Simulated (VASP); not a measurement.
Runs of VASP 6.6.1 on SbW2. It takes space group Fm-3m (No. 225, cubic). Conventional cell: a = 6.266 Å, b = 6.266 Å, c = 6.266 Å, α = 90.00°, β = 90.00°, γ = 90.00°. Sb (site symmetry m-3m) has 8 W at 2.71 Å as nearest neighbours. W (site symmetry -43m) is surrounded by 4 Sb at 2.71 Å. The cell was built by a generator and needn't be a form met in nature.

| task | level | cell | k mesh | cutoff (eV) | smearing | pressure (GPa) | V0 (Å³/atom) |
| --- | --- | --- | --- | --- | --- | --- | --- |
| band structure | r2SCAN | as given | 5 × 5 × 5 | 520 | fermi-dirac 0.05 eV | (a) | - |
| electric field gradients | r2SCAN | as given | 7 × 7 × 7 | 520 | fermi-dirac 0.02 eV | -2.7 | - |
| relaxation of cell and atoms | PW91 | relaxed | 7 × 7 × 7 | 600 | fermi-dirac 0.05 eV | 0.0 | 20.63 |
| relaxation of cell and atoms | optB88-vdW | relaxed | 7 × 7 × 7 | 600 | fermi-dirac 0.05 eV | 0.0 | 20.59 |
| relaxation of cell and atoms | PBEsol | relaxed | 7 × 7 × 7 | 600 | fermi-dirac 0.05 eV | -0.1 | (b) |

Alike in all rows: potentials or basis VASP PAW PBE potentials, release 64 (Sb, W_sv); no spin polarisation.

Q: Estimate the missing entries.

A: (a) -1.9; (b) 19.92.

Caveats: the PAW data sets were made with another functional, which shifts forces and pressure a little.

Runs at the PBE level aren't shown here.

Timing: 5 timed runs behind this (inputs of 3 atoms) took 46 s to 6.5 min of wall time each (median 82 s), on one MPI rank of Intel Xeon 6975P-C (Granite Rapids) or Intel Xeon Platinum 8559C (Emerald Rapids). Among them: PW91 cell relaxation, 46 s; r2SCAN band structure, 6.5 min. Launch command: `mpirun -np 1 vasp_std > vasp.out`. The times give a sense of scale, and aren't a controlled comparison. The hosts were shared with other jobs.

Follow-up:

The output of some of the VASP runs behind these results holds a warning:

```
Your highest band is occupied at some k-points! Unless you are
performing a calculation for an insulator or semiconductor, without
unoccupied bands, you have included TOO FEW BANDS!! Please increase
the parameter NBANDS in file INCAR to ensure that the highest band
is unoccupied at all k-points. It is always recommended to include
a few unoccupied bands to accelerate the convergence of
molecular-dynamics runs (even for insulators or semiconductors),
since the presence of unoccupied bands improves wavefunction
prediction and helps to suppress 'band-crossings'.
```

With so few bands the highest one wasn't always empty. A run without an empty band can't tell whether further states should be occupied, and if they should, its results are off.

The runs in the next table were repeated with the change shown and all else as before. The warning no longer appears. No other runs are compared here.

| run | change | quantity | first run | second run |
| --- | --- | --- | --- | --- |
| SbW2, PBEsol, 7×7×7 mesh | NBANDS default → 28 | relaxed volume per atom (Å³) | 19.92 | 19.92 |
| SbW2, r2SCAN, 7×7×7 mesh | NBANDS default → 28 | pressure (GPa) | -2.73 | -2.73 |
| SbW2, PW91, 7×7×7 mesh | NBANDS default → 28 | relaxed volume per atom (Å³) | 20.63 | 20.63 |
| SbW2, optB88-vdW, 7×7×7 mesh | NBANDS default → 28 | relaxed volume per atom (Å³) | 20.59 | 20.59 |

The values in the table hardly move, which could only be known by checking.

All runs used VASP 6.6.1, the later ones in a build with local bug fixes. The second runs took 46 s to 14 min each on one core of an Intel Xeon, on a shared host.
